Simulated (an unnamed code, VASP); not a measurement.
# Cross-check of C between VASP and the unnamed code, part 2 of 2

Wanted: the spread between two codes on one cell, functional and k mesh. The cell is taken from a series of runs on this material, whose earlier steps may have relaxed, scaled, displaced or heated it; both programs get it as it stands.

VASP 6.6.1 and the unnamed code.

So far: The structure; VASP: zone-centre phonons, PBEsol, pair 1.

### 3. The unnamed code: zone-centre phonons, PBEsol, pair 1

Level of this step: the unnamed code beside VASP: Kohn-Sham DFT, plane waves, PBEsol (unnamed code).

The unnamed code runs on its PAW soft_1 files.

The same cell, functional and mesh now go to the unnamed code, which takes its cutoff from its data sets.

input.yaml reads:

```yaml
crystal:
  lattice:
    - [2.581581411, 0.0, 0.0]
    - [-1.2907907055, 2.1292524609, 0.0]
    - [0.0, 0.0, 23.8]
  atoms:
    - { symbol: C, position: [0.3324501798, 0.6649003596, 0.4201680672] }
    - { symbol: C, position: [0.6675498202, 0.3350996404, 0.4201680672] }
  periodic: [true, true, false]
kpoints:
  mp_grid: { grid: [24, 24, 1] }
hamiltonian:
  xc: pbesol
  pseudopotentials: { kind: paw, paw: { folder: soft_1 }, xc_functional: pbe }
scf:
  occupations: { method: fixed }
output:
  eigenvalues: true
phonons:
  method: dfpt
```

Started as:

```console
$ dft run input.yaml --threads 4 --pin off --max-ram 16384MiB --backend cpu --events-out ev --progress --plain --runs-dir out
```

Numbers of over 12 decimals in the logs are rounded to 6 here.

Log:

```text
Warning: crystal.symmetry: narrowed to the stabiliser of the run's FFT grids — unitary ops 8 → 4. A phonons.method: dfpt run fills in the rows of the dynamical matrix that it does not solve by its symmetry operations, which is exact only for operations that map its FFT grids onto themselves: filled in by any other, the frequencies could depend on the order in which like atoms are typed, or, by more than the grids' own error, on where the crystal sits among the grids' points. Excluded: 4 operations. The run can therefore solve more perturbations, solve them on more k-points, or both, and cost more. [rest of the remark cut]
Engine: dft, aarch64-unknown-linux-gnu
Pseudopotentials: kind: paw
Pseudopotential: C, paw, valence charge 4, recommended cutoff 420 eV (normal), soft_1/C.paw
Functional definition: PBEsol
  exchange = pbesol_x
[... 15 lines left out ...]
SCF iter   2: F=—  HF=-493.301809 eV  |F-HF|=—  |Δ(HF+E_count)|=   8.69e-1  Δρ=1.56e-2  dr2=1.79e-1  ethr=3.10e-3  ⟨swp⟩=3.6  Hψ=4081  notcnv=0  defer=289
SCF iter   3: F=—  HF=-493.245712 eV  |F-HF|=—  |Δ(HF+E_count)|=   5.61e-2  Δρ=3.02e-3  dr2=3.81e-3  ethr=2.23e-3  ⟨swp⟩=3.3  Hψ=3003  notcnv=0  defer=300
SCF iter   4: F=—  HF=-493.245748 eV  |F-HF|=—  |Δ(HF+E_count)|=   3.61e-5  Δρ=1.17e-4  dr2=2.62e-5  ethr=4.76e-5  ⟨swp⟩=3.4  Hψ=3172  notcnv=0  defer=314
SCF iter   5: F=—  HF=-493.245754 eV  |F-HF|=—  |Δ(HF+E_count)|=   5.44e-6  Δρ=4.08e-5  dr2=9.36e-7  ethr=3.27e-7  ⟨swp⟩=3.2  Hψ=2483  notcnv=0  defer=314
SCF iter   6: F=—  HF=-493.245754 eV  |F-HF|=—  |Δ(HF+E_count)|=   6.21e-7  Δρ=7.14e-6  dr2=6.44e-8  ethr=1.17e-8  ⟨swp⟩=2.6  Hψ=2035  notcnv=0  defer=311
SCF iter   7: F=—  HF=-493.245754 eV  |F-HF|=—  |Δ(HF+E_count)|=   2.62e-8  Δρ=1.25e-6  dr2=1.61e-9  ethr=8.05e-10  ⟨swp⟩=3.3  Hψ=2261  notcnv=0  defer=311
SCF iter   8: F=-493.245754 eV  HF=-493.245754 eV  |F-HF|=5.55e-11  |Δ(HF+E_count)|=  6.71e-10  Δρ=3.09e-7  dr2=8.27e-11  ethr=1.25e-12  ⟨swp⟩=17.1  Hψ=14284  notcnv=0
SCF 1 converged in 8 iterations: F = -493.245754 eV  dr2 = 8.27e-11
  greatest PAW one-centre occupation: 0.658 electrons in one spin orbital (limit 2), on the C atom at site 1 (counted from 0), in its partial waves of l = 0
DFPT response loops at Γ: preconditioner auto → none (the input reference at scf.mixing.eps_inf says where Resta's filter doesn't serve); β = 0.50; Broyden in place of MSR1
SCF converged after 8 iterations
Free energy (F): -493.245754 eV
Harris-Foulkes:  -493.245754 eV  (|F-HF|=5.55e-11)
Internal energy: -493.245754 eV  (E = F + TS)
E sigma→0 (E₀):  -493.245754 eV
Fermi energy:    -4.762778 eV
--- Per-component energies (eV) ---
  E_band       = -107.116072
  E_kinetic    = 172.752308
  E_local      = -5874.787257  (includes V_loc(G=0)·N_el)
  E_nonlocal   = 46.378358
  E_hartree    = 2838.805133
  E_xc         = -91.986090
  E_vxc        = -113.633110  (∫ρ·V_xc dr)
  E_paw        = -192.011346  (= ΣΔE_a)
  E_vpaw       = -15.436918  (= ΣTr[D̂ρ^β])
  E_aug_tail   = 0.000034  (compensation charges beyond the density's cutoff)
  E_ewald      = 2607.560905
  E_core_change = 0.042201  (= ΣΔE_core)
  E_smearing   = -0.000000  (= −TS)
  E_closure    = 0.000000  (closes the sum)
  Σ components = -493.245754   (vs F -493.245754, Δ=0.00e0)
--- Band table (eV; the first three rows and the last of 157) ---
  k-point 0: bands = ["-23.4909", "-11.7357", "-7.6923", "-7.3644", "-0.9119 (-0.9123°)", "-0.1531 (-0.1726°)", "0.4975", "0.7722"]
  k-point 1: bands = ["-23.4494", "-11.6865", "-7.7896", "-7.5154", "-0.8559 (-0.8562°)", "-0.0963 (-0.1157°)", "0.5548", "0.8292"]
  k-point 2: bands = ["-23.3249", "-11.5392", "-8.0598", "-7.9496", "-0.6877 (-0.6880°)", "0.0741 (0.0549°)", "0.7266", "1.0002"]
  k-point 156: bands = ["-19.5966", "-14.5685", "-13.1941", "-7.3140", "-1.6988", "4.4849 (4.4848°)", "5.1775", "6.0895"]
  ° read free of the cell's end (the report's vacuum.weakly_bound_levels)
--- Phonons (Γ-DFPT): 3 representative perturbations + reference, on 157 of 576 k-points (Σ response iterations 14) ---
  ASR residual: 5.541e-4 → 0.000e0 eV/Å²; symmetrization residual: 3.605e-7 eV/Å²
  The last average, over the group as it would stand without the narrowing to the FFT grids, took up to 1.421e-14 eV/Å² of the zone centre's force constants
  ASR residual per site (eV/Å²): 5.54e-4 5.54e-4
  Γ frequencies (cm⁻¹): 0.00 0.00 0.00 876.41 1388.11 1488.20
  non-analytic LO–TO correction: not included (Born effective charges unavailable; polar crystals: no LO–TO splitting at Γ)
```

Run time: 16 s. Hardware: 4 threads of Arm Neoverse V1, shared host; peak memory 0.72 GiB.

In the SCF lines HF is the Harris–Foulkes energy and dr2 the Hartree energy of the density residual, in eV; the loop may stop once dr2 is under the threshold and the program's other checks hold. Hψ counts applications of the Hamiltonian.

### 4. Side by side

Known differences besides the potentials themselves: fixed occupations in the unnamed code, narrow Gaussian smearing in VASP; the unnamed code cuts the interaction across the vacuum, VASP repeats the sheet with a dipole correction (LDIPOL); the cutoff is 420 eV in the unnamed code and 600 eV in VASP; the unnamed code makes its cores anew for this functional, VASP keeps those of its PBE data sets. Total energies have different zeros and are not compared.

Compared:

```csv
quantity,unnamed code,VASP,difference
optical mode 1 (cm⁻¹),876.4,874.3,+0.25 %
optical mode 2 (cm⁻¹),1388.1,1393.4,-0.38 %
optical mode 3 (cm⁻¹),1488.2,1491.9,-0.25 %
```

Modes are paired by rising frequency, not by their patterns, so a pair may set unlike modes beside each other; they are those without the splitting of longitudinal modes. Where the cell holds vacuum, a pressure given here is an average over it and none of the material.

### 5. VASP: zone-centre phonons, PBEsol, pair 2

Second derivatives magnify differences that forces hide, and they need a tight electronic threshold.

INCAR reads:

```
SYSTEM = C
PREC = Accurate
ENCUT = 600
EDIFF = 1E-08
NELM = 120
ISMEAR = 0
SIGMA = 0.01
LREAL = .FALSE.
ALGO = Normal
GGA = PS
NBANDS = 10
LORBIT = 11
LWAVE = .FALSE.
LCHARG = .FALSE.
ISIF = 2
LDIPOL = .TRUE.
IDIPOL = 3
DIPOL = 0.5 0.5 0.42
LVHAR = .TRUE.
IBRION = 8
LASPH = .TRUE.
GGA_COMPAT = .FALSE.
EFERMI = MIDGAP
NELMDL = -8
KPAR = 2
```

POSCAR reads:

```
C
1.0
    2.4586489630      0.0000000000      0.0000000000
   -1.2293244815      2.2357150839      0.0000000000
    0.0000000000      0.0000000000     23.8000000000
C
2
Direct
    0.3339534794      0.6679069588      0.4201680672
    0.6660465206      0.3320930412      0.4201680672
```

KPOINTS reads:

```
Automatic mesh
0
Gamma
24 24 1
0 0 0
```

PAW data sets: C (PBE family, release 64).

Started as:

```console
$ mpirun -np 2 vasp_std
```

Log:

```text
[banner, memory and clock lines left out]
running    2 mpi-ranks, on    1 nodes
[...]
[... a notice as in an earlier step ...]

 LDA part: xc-table for (Slater+PW92), standard interpolation
 POSCAR, INCAR and KPOINTS ok, starting setup
[...]
entering main loop
       N       E                     dE             d eps       ncg     rms          rms(c)
DAV:   1     0.636108543759E+02    0.63611E+02   -0.33061E+03  3140   0.632E+02
DAV:   2    -0.136910033795E+02   -0.77302E+02   -0.62200E+02  4470   0.117E+02
DAV:   3    -0.201168221003E+02   -0.64258E+01   -0.63861E+01  4620   0.490E+01
DAV:   4    -0.201885008774E+02   -0.71679E-01   -0.71631E-01  4822   0.546E+00
[...]
DAV:  23    -0.191607600982E+02   -0.10337E-06   -0.50342E-10  4178   0.136E-04    0.761E-05
DAV:  24    -0.191607601877E+02   -0.89516E-07   -0.98293E-10  3532   0.126E-04    0.186E-05
DAV:  25    -0.191607601911E+02   -0.34130E-08   -0.10534E-11  4216   0.212E-05
   1 F= -.19160760E+02 E0= -.19160760E+02  d E =0.000000E+00
[...]
RMM:  13    -0.115712225267E+00    0.66385E-07    0.26586E-08  7134   0.165E-04    0.637E-06
RMM:  14    -0.115712262289E+00   -0.37022E-07    0.19437E-07  7188   0.104E-04    0.285E-06
RMM:  15    -0.115712264472E+00   -0.21829E-08    0.11905E-08  7153   0.108E-04    0.131E-06
 first order change of Fermi-energy  -0.19652E+00
 force on displaced ion       1 direction 2 :   0.000 -44.131   0.000
 Linear response progress:
  Degree of freedom:   3/  3
       N       E                     dE             d eps       ncg     rms          rms(c)
RMM:   1    -0.138177665349E+00   -0.13818E+00    0.73503E-03  7178   0.172E+00
RMM:   2    -0.137944878959E+00    0.23279E-03   -0.14547E-03  6096   0.247E-01    0.157E-01
RMM:   3    -0.137775245506E+00    0.16963E-03   -0.86069E-05  5415   0.661E-02    0.913E-02
RMM:   4    -0.137957077814E+00   -0.18183E-03   -0.13935E-04  6548   0.748E-02    0.889E-03
[...]
RMM:  18    -0.138254626881E+00   -0.20690E-06   -0.51475E-08  6607   0.965E-05    0.429E-07
RMM:  19    -0.138254658291E+00   -0.31410E-07   -0.13023E-07  6674   0.871E-05    0.243E-07
RMM:  20    -0.138254664390E+00   -0.60989E-08   -0.16647E-09  6626   0.857E-05    0.158E-07
 first order change of Fermi-energy   0.10782E+00
 force on displaced ion       1 direction 3 :  -0.000   0.001 -16.884
 Linear response finished
```

From OUTCAR (step 5):

```text
  Total       -0.8308164     -5.3032168     -0.0336673      0.0000000      0.0000000      0.0000000
  in kB      -10.1747961    -64.9471388     -0.4123142      0.0000000      0.0000000      0.0000000
  external PRESSURE =     -25.1780831 kB  Pullay stress =       0.0000000 kB

 POSITION                                       TOTAL-FORCE (eV/Angst)
 -----------------------------------------------------------------------------------
      0.00000      1.49325     10.00000        -0.000000      0.017235      0.000000
      1.22932      0.74247     10.00000         0.000000     -0.017235      0.000000
 -----------------------------------------------------------------------------------
    total drift:                               -0.000000     -0.000000      0.000001

[... 1 part as in an earlier step ...]

[... 1 further part left out ...]
```

### 6. The unnamed code: zone-centre phonons, PBEsol, pair 2

The same cell, functional and mesh now go to the unnamed code, which takes its cutoff from its data sets.

The cell is taken from a series of runs on this material, whose earlier steps may have relaxed, scaled, displaced or heated it; both programs get it as it stands.

input.yaml, the sections that differ from step 3:

```yaml
crystal:
  lattice:
    - [2.458648963, 0.0, 0.0]
    - [-1.2293244815, 2.2357150839, 0.0]
    - [0.0, 0.0, 23.8]
  atoms:
    - { symbol: C, position: [0.3339534794, 0.6679069588, 0.4201680672] }
    - { symbol: C, position: [0.6660465206, 0.3320930412, 0.4201680672] }
  periodic: [true, true, false]
# kpoints, hamiltonian, scf, output, phonons: as in step 3
```

Started as:

```console
$ dft run input.yaml --threads 4 --pin off --max-ram 16384MiB --backend cpu --events-out ev --progress --plain --runs-dir out
```

Log:

```text
[...]
Crystal: 2 atoms, lattice volume = 130.825 Å³
Basis set: ecut = 420 eV, 2549 PW (Γ), exchange–correlation on 36×36×320 points (8 copies of the dense FFT grid, shifted against one another)
Bands: 8, of which v1, the nominal top of the filled ones, is band 4 counted from 1 (3 counted from 0)
Symmetry: 8 space group operations
[...]
E sigma→0 (E₀):  -493.244921 eV
Fermi energy:    -4.761375 eV
[...]
--- Band table (eV; the first three rows and the last of 157) ---
[...]
° read free of the cell's end (the report's vacuum.weakly_bound_levels)
[...]
ASR residual: 4.505e-4 → 0.000e0 eV/Å²; symmetrization residual: 1.625e-7 eV/Å²
[...]
ASR residual per site (eV/Å²): 4.50e-4 4.50e-4
  Γ frequencies (cm⁻¹): 0.00 0.00 0.00 876.53 1408.82 1470.55
[...]
[key lines of the parts left out:]
SCF converged after 8 iterations
Free energy (F): -493.244921 eV
```

The job ended after 15 s (4 threads of Arm Neoverse V1, shared host; peak memory 0.72 GiB).

### 7. Differences

The two programs side by side:

```csv
quantity,unnamed code,VASP,difference
optical mode 1 (cm⁻¹),876.5,874.4,+0.25 %
optical mode 2 (cm⁻¹),1408.8,1413.6,-0.34 %
optical mode 3 (cm⁻¹),1470.5,1474.6,-0.28 %
```

Modes are paired by rising frequency, not by their patterns, so a pair may set unlike modes beside each other; they are those without the splitting of longitudinal modes. Where the cell holds vacuum, a pressure given here is an average over it and none of the material.

### 8. The unnamed code: zone-centre phonons, PBEsol, pair 3

Second derivatives magnify differences that forces hide, and they need a tight electronic threshold.

The cell is taken from a series of runs on this material, whose earlier steps may have relaxed, scaled, displaced or heated it; both programs get it as it stands.

input.yaml, the sections that differ from step 6:

```yaml
crystal:
  lattice:
    - [2.5324084318, 0.0, 0.0]
    - [-1.2662042159, 2.1931300347, 0.0]
    - [0.0, 0.0, 23.8]
  atoms:
    - { symbol: C, position: [0.3333333333, 0.6666666667, 0.4201680672] }
    - { symbol: C, position: [0.6666666667, 0.3333333333, 0.4201680672] }
  periodic: [true, true, false]
scf:
  occupations: { method: methfessel_paxton, width: 0.2 }
# kpoints, hamiltonian, output, phonons: as in step 6
```

Log:

```text
[...]
Crystal: 2 atoms, lattice volume = 132.183 Å³
Basis set: ecut = 420 eV, 2629 PW (Γ), exchange–correlation on 36×36×320 points (8 copies of the dense FFT grid, shifted against one another)
Bands: 8, of which v1, the nominal top of the filled ones, is band 4 counted from 1 (3 counted from 0)
Symmetry: 24 space group operations
[...]
--- Band table (eV; the first three rows and the last of 157) ---
[...]
° read free of the cell's end (the report's vacuum.weakly_bound_levels)
[...]
ASR residual: 2.437e-5 → 0.000e0 eV/Å²; symmetrization residual: 1.654e-6 eV/Å²
[...]
ASR residual per site (eV/Å²): 2.44e-5 2.44e-5
  Γ frequencies (cm⁻¹): 0.00 0.00 0.00 876.91 1383.97 1383.97
[...]
[key lines of the parts left out:]
SCF converged after 8 iterations
Free energy (F): -493.262407 eV
Fermi energy:    -4.548864 eV
```

Elapsed: 14 s, on 4 threads of Arm Neoverse V1, shared host; peak memory 0.73 GiB.

### 9. VASP: zone-centre phonons, PBEsol, pair 3

The same cell, functional, mesh and smearing now go to VASP, with its own data sets.

INCAR, as its differences from that of step 5:

```diff
@@ -5,4 +5,4 @@
 NELM = 120
-ISMEAR = 0
-SIGMA = 0.01
+ISMEAR = 1
+SIGMA = 0.2
 LREAL = .FALSE.
@@ -22,3 +22,2 @@
 GGA_COMPAT = .FALSE.
-EFERMI = MIDGAP
 NELMDL = -8
```

POSCAR reads:

```
C
1.0
    2.5324084318      0.0000000000      0.0000000000
   -1.2662042159      2.1931300347      0.0000000000
    0.0000000000      0.0000000000     23.8000000000
C
2
Direct
    0.3333333333      0.6666666667      0.4201680672
    0.6666666667      0.3333333333      0.4201680672
```

KPOINTS is that of step 5.

Started as:

```console
$ mpirun -np 2 vasp_std
```

Log:

```text
[... set-up lines as in an earlier step ...]
 entering main loop
       N       E                     dE             d eps       ncg     rms          rms(c)
DAV:   1     0.643221987966E+02    0.64322E+02   -0.31961E+03  1220   0.621E+02
DAV:   2    -0.134366086449E+02   -0.77759E+02   -0.63801E+02  1768   0.118E+02
DAV:   3    -0.200731935942E+02   -0.66366E+01   -0.64056E+01  1754   0.490E+01
DAV:   4    -0.201476369442E+02   -0.74443E-01   -0.74340E-01  1936   0.544E+00
[...]
DAV:  22    -0.191796566251E+02   -0.50131E-06   -0.57531E-09  1372   0.271E-04    0.558E-05
DAV:  23    -0.191796566962E+02   -0.71118E-07   -0.59965E-10  1530   0.897E-05    0.174E-05
DAV:  24    -0.191796567018E+02   -0.55043E-08   -0.24719E-11  1404   0.297E-05
   1 F= -.19179657E+02 E0= -.19179527E+02  d E =-.389206E-03
 Linear response reoptimize wavefunctions to high precision
DAV:   1    -0.191796567045E+02   -0.27525E-08   -0.94524E-12  1268   0.256E-05
DAV:   2    -0.191796567045E+02   -0.95497E-11    0.42102E-12  1982   0.102E-06
 Linear response DOF=           2
 Linear response progress:
[...]
RMM:  11    -0.115903087576E+00    0.20622E-07    0.21748E-08 12878   0.810E-05    0.342E-06
RMM:  12    -0.115903064950E+00    0.22626E-07   -0.15591E-08 12356   0.726E-05    0.959E-07
RMM:  13    -0.115903068143E+00   -0.31933E-08    0.60030E-09 12607   0.702E-05    0.242E-07
 first order change of Fermi-energy   0.20368E-05
 force on displaced ion       1 direction 1 : -42.666  -0.001   0.000
 Linear response progress:
  Degree of freedom:   2/  2
       N       E                     dE             d eps       ncg     rms          rms(c)
RMM:   1    -0.137557015870E+00   -0.13756E+00    0.62255E-03  2768   0.171E+00
RMM:   2    -0.137317432270E+00    0.23958E-03   -0.14460E-03  2370   0.246E-01    0.154E-01
RMM:   3    -0.137152871427E+00    0.16456E-03   -0.85239E-05  2122   0.647E-02    0.896E-02
RMM:   4    -0.137331471396E+00   -0.17860E-03   -0.13870E-04  2537   0.735E-02    0.894E-03
[...]
RMM:  17    -0.137625852595E+00   -0.81609E-07    0.37898E-08  2661   0.956E-05    0.157E-06
RMM:  18    -0.137626014244E+00   -0.16165E-06    0.78615E-08  2563   0.105E-04    0.342E-07
RMM:  19    -0.137626022941E+00   -0.86971E-08   -0.38164E-08  2598   0.955E-05    0.319E-07
 first order change of Fermi-energy   0.10671E+00
 force on displaced ion       1 direction 3 :   0.000  -0.000 -16.900
 Linear response finished
```

OUTCAR, selected parts (step 9):

```text
  Total       -3.7583536     -3.7583536     -0.0332767      0.0000000      0.0000000     -0.0000000
  in kB      -45.5546940    -45.5546940     -0.4033447      0.0000000      0.0000000     -0.0000000
  external PRESSURE =     -30.5042442 kB  Pullay stress =       0.0000000 kB

 POSITION                                       TOTAL-FORCE (eV/Angst)
 -----------------------------------------------------------------------------------
     -0.00000      1.46209     10.00000        -0.000000     -0.000000      0.000000
      1.26620      0.73104     10.00000         0.000000      0.000000     -0.000000
 -----------------------------------------------------------------------------------
    total drift:                               -0.000000     -0.000000     -0.000001

[... 2 further parts left out ...]
```

### 10. Side by side

The two programs side by side:

```csv
quantity,unnamed code,VASP,difference
optical mode 1 (cm⁻¹),876.9,874.8,+0.24 %
optical mode 2 to 3 (cm⁻¹),1384.0,1389.9,-0.43 %
```

Modes are paired by rising frequency, not by their patterns, so a pair may set unlike modes beside each other; they are those without the splitting of longitudinal modes. Where the cell holds vacuum, a pressure given here is an average over it and none of the material.

### 11. What came out

| Property | Result |
| --- | --- |
| r.m.s. difference of the optical zone-centre modes, each program's sorted by frequency (zone-centre phonons, PBEsol, pair 1) | 3.9 cm⁻¹ |
| r.m.s. difference of the optical zone-centre modes, each program's sorted by frequency (zone-centre phonons, PBEsol, pair 2) | 3.8 cm⁻¹ |
| r.m.s. difference of the optical zone-centre modes, each program's sorted by frequency (zone-centre phonons, PBEsol, pair 3) | 5.0 cm⁻¹ |

What this shows: The r.m.s. difference of the optical zone-centre modes, each program's sorted by frequency is 3.9 cm⁻¹ (zone-centre phonons, PBEsol, pair 1). 1 further pair of this series is not shown here. How closely two codes agree says nothing of how well the functional describes the real material.

### A check: the dipole correction in a response run

The input of VASP's phonon run in step 9 combines linear response (IBRION = 8) with the dipole correction (LDIPOL). VASP doesn't warn of that, but in this version the combination can spoil the modes that move atoms along the normal.

The rerun leaves the dipole correction out. Changes to INCAR:

```diff
-LDIPOL = .TRUE.
-IDIPOL = 3
-DIPOL = 0.5 0.5 0.42
-LVHAR = .TRUE.
-KPAR = 2
+KPAR = 4
```

KPAR shares the k points among the ranks. The runs side by side:

| run | LDIPOL |
| --- | --- |
| first run | on |
| rerun | off |
| finite displacements | on |

The modes in cm⁻¹, with imaginary ones negative and each column sorted, so that a row need not be the same vibration throughout:

| no. | first run | rerun | finite displacements | unnamed code, unchanged |
| --- | --- | --- | --- | --- |
| 1 | 0.0 | 0.0 | 0.0 | 0.0 |
| 2 | 0.0 | 0.0 | 0.0 | 0.0 |
| 3 | 0.0 | 0.0 | 0.0 | 0.0 |
| 4 | 874.8 | 874.8 | 874.8 | 876.9 |
| 5 | 1389.9 | 1389.9 | 1393.2 | 1384.0 |
| 6 | 1389.9 | 1389.9 | 1393.2 | 1384.0 |

Finite displacements (IBRION = 6) are an independent check, and do work with the dipole correction. Row by row, the rerun and that check differ by at most 3.3 cm⁻¹. The first run was on 2 MPI ranks of Intel Xeon Platinum 8259CL at 2.50GHz (Skylake/Cascade Lake), shared host. The new runs used another build of VASP 6.6.1, on 4 MPI ranks of AMD EPYC (Zen 3) in a virtual machine, shared host.

Other runs of this study shared this setting, and were rerun too (modes are numbered from the lowest):

| run | quantity | first | rerun |
| --- | --- | --- | --- |
| PBEsol phonon run, first cell vector 2.582 Å | mode 4 (cm⁻¹) | 874.3 | 874.2 |
|  | mode 5 (cm⁻¹) | 1393.4 | 1393.4 |
| PBEsol phonon run, first cell vector 2.459 Å (step 5) | mode 4 (cm⁻¹) | 874.4 | 874.4 |
|  | mode 5 (cm⁻¹) | 1413.6 | 1413.6 |

Row by row, the first run and the rerun differ by at most 0.1 cm⁻¹. Row by row, the rerun and the unnamed code differ by at most 6.0 cm⁻¹. The other numbers above are still those of the first settings.

[Lines on the potential files, build, host, timing and source positions are cut from VASP's logs without a mark.]

[Logs are printed without paths, hosts, clocks, repeated set-up lines and the standing remarks that a program may print on its own settings, such as how far it seeks lower states.]

[Hosts, paths, dates, database ids (printed as entryN), source tags and the programs' standing remarks are cut or masked in the printed files.]

[VASP runs that did not converge can be left out without a line of their own.]
